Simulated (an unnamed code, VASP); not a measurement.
**MgO: VASP beside the unnamed code**

File INCAR:

```
SYSTEM = MgO
ALGO     = Normal         ! electronic algorithm
EDIFF    = 1E-6           ! SCF threshold, eV
ENCUT    = 600            ! plane-wave cutoff, eV
GGA      = CA             ! functional
GGA_COMPAT= .FALSE.      
ISIF     = 2              ! what is computed and relaxed
ISMEAR   = 0              ! smearing method
LASPH    = .TRUE.         ! aspherical terms in the spheres
LCHARG   = .FALSE.        ! write CHGCAR
LREAL    = .FALSE.        ! projectors in reciprocal space
LWAVE    = .FALSE.        ! write WAVECAR
NBANDS   = 15             ! bands
NELM     = 120            ! most SCF steps
PREC     = Accurate       ! precision mode
SIGMA    = 0.05           ! smearing width, eV
```

KPOINTS

```
k-points
0
G
  10 10 10
  0 0 0
```

POSCAR

```
MgO
1.0
   -0.0533787500      2.1351500000      2.1351500000
    2.1351500000     -0.0533787500      2.1351500000
    2.0817712500      2.0817712500      0.0000000000
Mg O
1 1
Direct
    0.0000000000      0.0000000000      0.0000000000
    0.5000000000      0.5000000000      0.5000000000
```

Input for the unnamed code:

```yaml
crystal:
  lattice:
    - [-0.05337875, 2.13515, 2.13515]
    - [2.13515, -0.05337875, 2.13515]
    - [2.08177125, 2.08177125, 0.0]
  atoms:
    - { symbol: Mg, position: [0.0, 0.0, 0.0] }
    - { symbol: O, position: [0.5, 0.5, 0.5] }
basis:
  ecutwfc: 420
kpoints:
  mp_grid: { grid: [10, 10, 10] }
hamiltonian:
  xc: lda
scf:
  occupations: { method: gaussian, width: 0.05 }
output:
  forces: true
  stress: true
  eigenvalues: true
```

Change from the starting cell: strain -0.0500 x Voigt [0, 0, 0, 0, 0, 1], atoms carried along.

Alike in both runs: task single point; functional LDA; k mesh 10 × 10 × 10; occupations gaussian, width 0.05 eV; no spin polarisation.

|  | VASP | unnamed code |
| --- | --- | --- |
| version | VASP 6.6.1 | unnamed code |
| potentials or method | VASP PAW LDA potentials, release 64 (Mg_sv, O), cutoff 600 eV | scalar-relativistic, plane waves, PAW |
| valence electrons in the cell | 16 | 16 |

```tsv
	VASP	unnamed code	unnamed code less VASP
gap on the k mesh at the Fermi level (eV)	4.08	4.05	-0.023
least direct gap on the mesh (eV)	4.08	4.05	-0.023
```

LDA's correlation is that of Perdew and Zunger in VASP and of Perdew and Wang (1992) in the unnamed code.

Noted on VASP's run: the cutoff is short for stress, so the pressure is rough.

A closer look at the VASP input:

A setting needs another look in the VASP run above. ENCUT = 600 eV leaves little margin over the default cutoff (ENMAX) of the Mg_sv potential. An incomplete basis shows most in the stress, where it acts as a false pressure (Pulay stress), and so also in a relaxed cell. The usual choice for stresses is about 1.3 times the largest ENMAX.

The run was repeated with this line in the INCAR, all else as before:

```
ENCUT = 650
```

|  | first run | second run |
| --- | --- | --- |
| pressure (GPa) | -11.35 | -11.69 |
| gap on the k mesh (eV) | 4.08 | 4.07 |

With the change the pressure falls by 0.34 GPa. As far as this setting goes, the second run's values are the better ones. The other settings and the input cell are as before, and weren't tested.

Both runs used VASP 6.6.1, the later one in a build with local bug fixes that don't change this comparison.

The VASP run was launched with:

```sh
cat potpaw_LDA.64/Mg_sv/POTCAR potpaw_LDA.64/O/POTCAR > POTCAR
mpirun -np 1 vasp_std > vasp.out
```
